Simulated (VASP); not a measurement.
# SnS2 (Berndtite): a GW gap and what it depends on, part 2 of 3

Aim: test the GW correction to the gap of SnS2 (Berndtite). The starting structure is a cell with measured lattice constants from the literature and the atomic positions of a Crystallography Open Database entry. The atoms were first relaxed with LDA in that cell, in a run that isn't shown, and the relaxed structure is the one below.

VASP 6.6.1.

Results so far: G0W0 (response cutoff 100 eV, 3×3×2 mesh) 2.56 eV; G0W0 (response cutoff 160 eV, 3×3×2 mesh) 2.62 eV.

### Step 4. G0W0 (response cutoff 240 eV, 3×3×2 mesh)

Level of this step: G0W0 on LDA; plane waves and PAW (Sn_d_GW, S_GW) (VASP).

It reads the orbitals and their derivatives (WAVECAR and WAVEDER) of a run with the empty bands, which follows a ground-state run; neither is shown.

The input, INCAR:

```
SYSTEM = SnS2
PREC = Accurate
ENCUT = 300
ISMEAR = 0
SIGMA = 0.01
LREAL = .FALSE.
GGA = CA
NBANDS = 576
ALGO = EVGW0
NELMGW = 1
ENCUTGW = 240
NOMEGA = 40
PRECFOCK = Fast
NBANDSGW = 24
LWAVE = .FALSE.
LCHARG = .FALSE.
```

The input, POSCAR:

```
SnS2
1.0
    3.6455999082      0.0000000000      0.0000000000
   -1.8227999541      3.1571821325      0.0000000000
    0.0000000000      0.0000000000      5.8934000000
Sn S
1 2
Direct
    0.0000000000      0.0000000000      0.0000000000
    0.6666666667      0.3333333333      0.7513221117
    0.3333333333      0.6666666667      0.2486778883
```

The input, KPOINTS:

```
Automatic mesh
0
Gamma
3 3 2
0 0 0
```

The projector-augmented-wave data sets are Sn_d_GW and S_GW (LDA family, release 64).

The run is started by

```console
> mpirun -np 4 vasp_std
```

The program printed:

```text
[banner, memory and clock lines left out]
running    4 mpi-ranks, on    1 nodes
[...]
|                                                                             |
|           W    W    AA    RRRRR   N    N  II  N    N   GGGG   !!!           |
|           W    W   A  A   R    R  NN   N  II  NN   N  G    G  !!!           |
|           W    W  A    A  R    R  N N  N  II  N N  N  G       !!!           |
|           W WW W  AAAAAA  RRRRR   N  N N  II  N  N N  G  GGG   !            |
|           WW  WW  A    A  R   R   N   NN  II  N   NN  G    G                |
|           W    W  A    A  R    R  N    N  II  N    N   GGGG   !!!           |
|                                                                             |
|     The default for ENCUTGWSOFT is different in this version of VASP.       |
|     please manually set ENCUTGWSOFT =240 in the INCAR file.                 |
|                                                                             |

 LDA part: xc-table for (Slater(with rela. corr.)+CA(PZ))
[...]
total number of BLAS operations       1127.80 Gflops
NQ=   2    0.3333    0.0000    0.0000,
|.........|.........|.........|.........|.........|.........|.........|.........
 performed       1190000 updates of chi_q(r,r)
 total number of BLAS operations       3134.04 Gflops
NQ=   3    0.3333    0.3333    0.0000,
|.........|.........|.........|.........|.........|.........|.........|.........
 performed       1729000 updates of chi_q(r,r)
 total number of BLAS operations       4508.13 Gflops
NQ=   4    0.0000    0.0000    0.5000,
|.........|.........|.........|.........|.........|.........|.........|.........
 performed       2158000 updates of chi_q(r,r)
 total number of BLAS operations       5655.70 Gflops
NQ=   5    0.3333    0.0000    0.5000,
|.........|.........|.........|.........|.........|.........|.........|.........
 performed       2919000 updates of chi_q(r,r)
 total number of BLAS operations       7606.40 Gflops
NQ=   6    0.3333    0.3333    0.5000,
|.........|.........|.........|.........|.........|.........|.........|.........
 performed       3458000 updates of chi_q(r,r)
 total number of BLAS operations       8951.41 Gflops
 resolving degeneracies of screened two electron integrals

 calculate QP shifts <psi_nk| G(iteration)W_0 |psi_nk>: iteration 1
 entering main loop
[key lines of the parts left out:]
E-fermi :   4.5220
```

Wall time 95 s (4 MPI ranks of Intel Xeon 6975P-C (Granite Rapids), shared host); peak memory 1.8 GiB.

From OUTCAR (step 4):

```text
 QP shifts <psi_nk| G(iteration)W_0 |psi_nk>: iteration 1
 for sc-GW calculations column KS-energies equals QP-energies in previous step
 and V_xc(KS)=  KS-energies - (<T + V_ion + V_H > + <T+V_H+V_ion>^1  + <V_x>^1)
 k-point   1 :       0.0000    0.0000    0.0000
  band No.  KS-energies  QP-energies   sigma(KS)   V_xc(KS)     V^pw_x(r,r')   Z            occupation Imag(sigma)
    ...
     10       2.9953       2.3659     -14.3051     -13.4447     -16.2217       0.7316       2.0000       0.0734
     11       3.3101       2.7112     -14.3234     -13.4982     -16.1339       0.7257       2.0000       0.0746
     12       3.3101       2.7112     -14.3234     -13.4982     -16.1339       0.7257       2.0000       0.0746
     13       3.6680       3.0371     -14.4105     -13.5459     -16.1384       0.7297       2.0000       0.0595
     14       5.3759       5.6953     -12.1053     -12.5243      -7.9009       0.7624       0.0000      -0.1255
     15       7.0587       7.4164     -10.3692     -10.8307      -5.7305       0.7752       0.0000      -0.1636
     16       8.8887       9.3433     -11.2624     -11.8608      -6.2814       0.7596       0.0000      -0.1943
     17       8.8887       9.3433     -11.2624     -11.8608      -6.2814       0.7596       0.0000      -0.1943
    ...

[... 1 part as in an earlier step ...]

[... 2 further parts left out ...]
[key lines of the parts left out:]
E-fermi :   4.5220
```

G0W0 (response cutoff 240 eV, 3×3×2 mesh): the quasiparticle gap on this mesh is 2.646 eV, +0.939 eV from the LDA gap on the same points, with 576 bands.

### Step 5. GW0 with iterated eigenvalues (response cutoff 160 eV, 3×3×2 mesh)

It reads the orbitals and their derivatives (WAVECAR and WAVEDER) of a run with the empty bands, which follows a ground-state run; neither is shown.

INCAR: that of step 4 with these lines changed.

```diff
@@ -7,6 +7,6 @@
 GGA = CA
-NBANDS = 576
+NBANDS = 312
 ALGO = EVGW0
-NELMGW = 1
-ENCUTGW = 240
+NELMGW = 4
+ENCUTGW = 160
 NOMEGA = 40
```

POSCAR is that of step 4.

KPOINTS is that of step 4.

The run is started by

```console
> mpirun -np 4 vasp_std
```

The program printed:

```text
[banner, memory and clock lines left out]
running    4 mpi-ranks, on    1 nodes
[...]
[... a notice as in an earlier step ...]

 LDA part: xc-table for (Slater(with rela. corr.)+CA(PZ))
 , standard interpolation
 found WAVECAR, reading the header
 POSCAR, INCAR and KPOINTS ok, starting setup
[...]
reading WAVECAR
 the WAVECAR file was read successfully
 initial charge from wavefunction
 available memory per node:     56.73 GB, setting MAXMEM to     58092

 The Fermi energy was updated, please check that it is located mid-gap
 values below the HOMO (VB) or above the LUMO (CB) will cause erroneous energies
 E-fermi :   4.5220

 calculate exact exchange contribution
 the WAVEDER file was read successfully
energies w=
    0.000    0.000    0.737    0.000    1.469    0.000    2.193    0.000
    2.906    0.000    3.604    0.000    4.288    0.000    4.956    0.000
    5.609    0.000    6.249    0.000    6.878    0.000    7.498    0.000
[...]
total number of BLAS operations        180.10 Gflops
NQ=   2    0.3333    0.0000    0.0000,
|.........|.........|.........|.........|.........|.........|.........|.........
 performed        638000 updates of chi_q(r,r)
 total number of BLAS operations        494.92 Gflops
NQ=   3    0.3333    0.3333    0.0000,
|.........|.........|.........|.........|.........|.........|.........|.........
 performed        927000 updates of chi_q(r,r)
 total number of BLAS operations        711.93 Gflops
NQ=   4    0.0000    0.0000    0.5000,
|.........|.........|.........|.........|.........|.........|.........|.........
 performed       1156000 updates of chi_q(r,r)
 total number of BLAS operations        904.90 Gflops
NQ=   5    0.3333    0.0000    0.5000,
|.........|.........|.........|.........|.........|.........|.........|.........
 performed       1565000 updates of chi_q(r,r)
 total number of BLAS operations       1223.80 Gflops
NQ=   6    0.3333    0.3333    0.5000,
|.........|.........|.........|.........|.........|.........|.........|.........
 performed       1854000 updates of chi_q(r,r)
 total number of BLAS operations       1458.16 Gflops
 resolving degeneracies of screened two electron integrals

 calculate QP shifts <psi_nk| G(iteration)W_0 |psi_nk>: iteration 4
 entering main loop
```

Elapsed: 1.8 min, on 4 MPI ranks; peak memory 0.91 GiB.

OUTCAR, selected parts (step 5):

```text
 QP shifts <psi_nk| G(iteration)W_0 |psi_nk>: iteration 2
 k-point   1 :       0.0000    0.0000    0.0000
  band No. old QP-enery  QP-energies   sigma(KS)   T+V_ion+V_H  V^pw_x(r,r')   Z            occupation Imag(sigma)
    ...
     10       2.4894       2.3955     -14.0785      16.4401     -16.2217       0.7347       2.0000       0.1421
     11       2.8350       2.7443     -14.0976      16.8083     -16.1339       0.7290       2.0000       0.1436
     12       2.8350       2.7443     -14.0976      16.8083     -16.1339       0.7290       2.0000       0.1436
     13       3.1686       3.0761     -14.1718      17.2140     -16.1384       0.7320       2.0000       0.1285
     14       5.8172       5.8676     -12.0172      17.9002      -7.9009       0.7667       0.0000      -0.0876
     15       7.5008       7.5674     -10.3028      17.8894      -5.7305       0.7758       0.0000      -0.1272
     16       9.4449       9.5254     -11.1986      20.7495      -6.2814       0.7595       0.0000      -0.1663
     17       9.4449       9.5254     -11.1986      20.7495      -6.2814       0.7595       0.0000      -0.1663
    ...

 QP shifts <psi_nk| G(iteration)W_0 |psi_nk>: iteration 3
 k-point   1 :       0.0000    0.0000    0.0000
  band No. old QP-enery  QP-energies   sigma(KS)   T+V_ion+V_H  V^pw_x(r,r')   Z            occupation Imag(sigma)
    ...
     10       2.3955       2.3762     -14.0708      16.4401     -16.2217       0.7350       2.0000       0.1425
     11       2.7443       2.7256     -14.0896      16.8083     -16.1339       0.7291       2.0000       0.1438
     12       2.7443       2.7256     -14.0896      16.8083     -16.1339       0.7291       2.0000       0.1438
     13       3.0761       3.0573     -14.1635      17.2140     -16.1384       0.7321       2.0000       0.1288
     14       5.8676       5.8724     -12.0264      17.9002      -7.9009       0.7668       0.0000      -0.0879
     15       7.5674       7.5765     -10.3102      17.8894      -5.7305       0.7760       0.0000      -0.1277
     16       9.5254       9.5352     -11.2113      20.7495      -6.2814       0.7595       0.0000      -0.1680
     17       9.5254       9.5352     -11.2113      20.7495      -6.2814       0.7595       0.0000      -0.1680
    ...

 QP shifts <psi_nk| G(iteration)W_0 |psi_nk>: iteration 4
 k-point   1 :       0.0000    0.0000    0.0000
  band No. old QP-enery  QP-energies   sigma(KS)   T+V_ion+V_H  V^pw_x(r,r')   Z            occupation Imag(sigma)
    ...
     10       2.3762       2.3719     -14.0696      16.4401     -16.2217       0.7350       2.0000       0.1426
     11       2.7256       2.7215     -14.0883      16.8083     -16.1339       0.7291       2.0000       0.1439
     12       2.7256       2.7215     -14.0883      16.8083     -16.1339       0.7291       2.0000       0.1439
     13       3.0573       3.0532     -14.1622      17.2140     -16.1384       0.7322       2.0000       0.1288
     14       5.8724       5.8723     -12.0278      17.9002      -7.9009       0.7668       0.0000      -0.0879
     15       7.5765       7.5774     -10.3117      17.8894      -5.7305       0.7756       0.0000      -0.1279
     16       9.5352       9.5359     -11.2134      20.7495      -6.2814       0.7596       0.0000      -0.1683
     17       9.5352       9.5359     -11.2134      20.7495      -6.2814       0.7596       0.0000      -0.1683
    ...

[... 3 parts as in an earlier step ...]

[... 1 further part left out ...]
[key lines of the parts left out:]
E-fermi :   4.5220
```

GW0 with iterated eigenvalues (response cutoff 160 eV, 3×3×2 mesh): the quasiparticle gap on this mesh is 2.780 eV, +1.072 eV from the LDA gap on the same points, with 312 bands.

### Step 6. G0W0 (response cutoff 100 eV, 6×6×4 mesh)

It reads the orbitals and their derivatives (WAVECAR and WAVEDER) of a run with the empty bands, which follows a ground-state run; neither is shown.

INCAR: that of step 5 with these lines changed.

```diff
@@ -7,6 +7,6 @@
 GGA = CA
-NBANDS = 312
+NBANDS = 156
 ALGO = EVGW0
-NELMGW = 4
-ENCUTGW = 160
+NELMGW = 1
+ENCUTGW = 100
 NOMEGA = 40
```

POSCAR is that of step 5.

The input, KPOINTS:

```
Automatic mesh
0
Gamma
6 6 4
0 0 0
```

The run is started by

```console
> mpirun -np 4 vasp_std
```

The program printed:

```text
[banner, memory and clock lines left out]
running    4 mpi-ranks, on    1 nodes
[...]
[... a notice as in an earlier step ...]

 LDA part: xc-table for (Slater(with rela. corr.)+CA(PZ))
 , standard interpolation
 found WAVECAR, reading the header
 POSCAR, INCAR and KPOINTS ok, starting setup
[...]
reading WAVECAR
 the WAVECAR file was read successfully
 initial charge from wavefunction
 available memory per node:     41.49 GB, setting MAXMEM to     42483

 The Fermi energy was updated, please check that it is located mid-gap
 values below the HOMO (VB) or above the LUMO (CB) will cause erroneous energies
 E-fermi :   4.2674

 calculate exact exchange contribution
 the WAVEDER file was read successfully
energies w=
    0.000    0.000    0.556    0.000    1.108    0.000    1.654    0.000
    2.191    0.000    2.717    0.000    3.232    0.000    3.735    0.000
    4.228    0.000    4.710    0.000    5.184    0.000    5.651    0.000
[...]
total number of BLAS operations       4487.53 Gflops
NQ=  20    0.3333    0.0000    0.5000,
|.........|.........|.........|.........|.........|.........|.........|.........
 performed      25416000 updates of chi_q(r,r)
 total number of BLAS operations       4772.00 Gflops
NQ=  21    0.5000    0.0000    0.5000,
|.........|.........|.........|.........|.........|.........|.........|.........
 performed      26408000 updates of chi_q(r,r)
 total number of BLAS operations       4965.17 Gflops
NQ=  22    0.1667    0.1667    0.5000,
|.........|.........|.........|.........|.........|.........|.........|.........
 performed      27797000 updates of chi_q(r,r)
 total number of BLAS operations       5221.90 Gflops
NQ=  23    0.3333    0.1667    0.5000,
|.........|.........|.........|.........|.........|.........|.........|.........
 performed      29410000 updates of chi_q(r,r)
 total number of BLAS operations       5536.06 Gflops
NQ=  24    0.3333    0.3333    0.5000,
|.........|.........|.........|.........|.........|.........|.........|.........
 performed      30274000 updates of chi_q(r,r)
 total number of BLAS operations       5717.64 Gflops
 resolving degeneracies of screened two electron integrals

 calculate QP shifts <psi_nk| G(iteration)W_0 |psi_nk>: iteration 1
 entering main loop
```

The job ended after 5.8 min (4 MPI ranks; peak memory 1.2 GiB).

Parts of OUTCAR (step 6):

```text
 QP shifts <psi_nk| G(iteration)W_0 |psi_nk>: iteration 1
 for sc-GW calculations column KS-energies equals QP-energies in previous step
 and V_xc(KS)=  KS-energies - (<T + V_ion + V_H > + <T+V_H+V_ion>^1  + <V_x>^1)
 k-point   1 :       0.0000    0.0000    0.0000
  band No.  KS-energies  QP-energies   sigma(KS)   V_xc(KS)     V^pw_x(r,r')   Z            occupation Imag(sigma)
    ...
     10       2.9394       2.6465     -13.8360     -13.4385     -15.8180       0.7366       2.0000       0.1482
     11       3.2491       2.9799     -13.8590     -13.4911     -15.7107       0.7318       2.0000       0.1425
     12       3.2491       2.9799     -13.8590     -13.4911     -15.7107       0.7318       2.0000       0.1425
     13       3.6151       3.2834     -14.0063     -13.5533     -16.0754       0.7322       2.0000       0.1432
     14       5.3507       5.9996     -11.7015     -12.5361      -8.4514       0.7775       0.0000      -0.0429
     15       7.0504       7.6672     -10.0710     -10.8523      -6.1328       0.7894       0.0000      -0.0844
     16       8.8730       9.6551     -10.8467     -11.8615      -6.3936       0.7707       0.0000      -0.1423
     17       8.8730       9.6551     -10.8467     -11.8615      -6.3936       0.7707       0.0000      -0.1423
    ...

[... 1 part as in an earlier step ...]

[... 2 further parts left out ...]
[key lines of the parts left out:]
E-fermi :   4.2674
```

G0W0 (response cutoff 100 eV, 6×6×4 mesh): the quasiparticle gap on this mesh is 2.213 eV, +0.908 eV from the LDA gap on the same points, with 156 bands.

### Correction: the frequency grid was too coarse

The frequency grid of the run of step 5 drew no warning, which doesn't mean that it is fine enough. With NOMEGA = 40 and the range left to VASP, the grid reaches 194 eV, and near 10 eV its points lie 0.62 eV apart. A coarse grid also brings a wide broadening, because the default CSHIFT goes as OMEGAMAX/NOMEGA, and that shifts the quasiparticle levels.

The rerun takes more frequencies, sets the end of the grid's dense part (OMEGAMAX), and fixes CSHIFT so that grid and broadening can be tested one at a time. After a fresh ground state and empty bands, the GW step runs with these changes:

```diff
-NOMEGA = 40
+NOMEGA = 384
+MAXMEM = 1400
+OMEGAMAX = 30
+CSHIFT = 0.2
```

MAXMEM only caps each rank's memory. Started by `mpirun -np 8 vasp_std`, it gives these band edges in OUTCAR:

```text
 k-point   1 :       0.0000    0.0000    0.0000
  band No. old QP-enery  QP-energies   sigma(KS)   T+V_ion+V_H  V^pw_x(r,r')   Z            occupation Imag(sigma)
    ...
     13       3.0939       3.0899     -14.1255      17.2140     -16.1384       0.7280       2.0000       0.0255
    ...
 k-point   5 :       0.3333    0.0000    0.5000
  band No. old QP-enery  QP-energies   sigma(KS)   T+V_ion+V_H  V^pw_x(r,r')   Z            occupation Imag(sigma)
    ...
     14       5.8239       5.8236     -11.8725      17.6960      -7.9732       0.7592       0.0000      -0.0572
```

The series that tests it:

| run | NOMEGA | OMEGAMAX (eV) | CSHIFT (eV) | spacing near 10 eV (eV) | gap (eV) | wall time |
| --- | --- | --- | --- | --- | --- | --- |
| first run | 40 | default | default | 0.62 | 2.780 | 1.8 min |
| the same again | 40 | default | default | 0.62 | 2.780 | 1.7 min |
| test | 192 | 30 | 0.4 | 0.30 | 2.754 | 3.2 min |
| test | 192 | 30 | 0.2 | 0.30 | 2.730 | 3 min |
| rerun | 384 | 30 | 0.2 | 0.15 | 2.734 | 4.9 min |

Doubling the grid from 192 to 384 points moves the gap by 4 meV. Halving the broadening from 0.4 to 0.2 eV moves it by 24 meV. That leaves about 0.03 eV of doubt from the frequency integration. The first run was on 4 MPI ranks of Intel Xeon 6975P-C (Granite Rapids), shared host. The new runs used another build of VASP 6.6.1, on 8 MPI ranks of AMD EPYC (Zen 4) in a virtual machine, shared host.

Each of these GW runs was repeated in this way:

| run | first gap (eV) | rerun (eV) | change (eV) | direct gap (eV) | NOMEGA | last doubling (eV) | wall time, on various hosts |
| --- | --- | --- | --- | --- | --- | --- | --- |
| G0W0 on LDA, 156 bands, ENCUTGW 100 eV, 3×3×2 mesh | 2.565 | 2.543 | -0.022 | 2.610 → 2.586 | 40 → 384 | 0.000 | 12 s (4 ranks) → 42 s (4 ranks) |
| G0W0 on LDA, 312 bands, ENCUTGW 160 eV, 3×3×2 mesh | 2.621 | 2.583 | -0.038 | 2.649 → 2.606 | 40 → 384 | 0.000 | 29 s (4 ranks) → 92 s (8 ranks) |
| evGW0 on LDA, 312 bands, ENCUTGW 160 eV, 3×3×2 mesh (step 5) | 2.780 | 2.734 | -0.046 | 2.819 → 2.767 | 40 → 384 | +0.004 | 1.8 min (4 ranks) → 4.9 min (8 ranks) |
| G0W0 on LDA, 576 bands, ENCUTGW 240 eV, 3×3×2 mesh (step 4) | 2.646 | 2.610 | -0.036 | 2.658 → 2.620 | 40 → 384 | -0.002 | 95 s (4 ranks) → 4.2 min (16 ranks) |
| G0W0 on LDA, 156 bands, ENCUTGW 100 eV, 6×6×4 mesh (step 6) | 2.213 | 2.196 | -0.016 | 2.654 → 2.637 | 40 → 384 | +0.001 | 5.8 min (4 ranks) → 8.7 min (6 ranks) |

The coarse grids put every gap too high, by 0.02 to 0.05 eV. The reruns' values replace them. Differences between these gaps change by up to 0.030 eV. Any other number above that rests on the quasiparticle levels is still that of the coarse grid. Convergence in the bands, the response cutoff and the k mesh is a separate matter, which this test doesn't settle.

(Continued in part 3 of 3.)

[Lines on the potential files, build, host, timing and source positions are cut from VASP's logs without a mark.]

[Logs are printed without paths, hosts, clocks, repeated set-up lines and the standing remarks that a program may print on its own settings, such as how far it seeks lower states.]

[Hosts, paths, dates, database ids (printed as entryN), source tags and the programs' standing remarks are cut or masked in the printed files.]
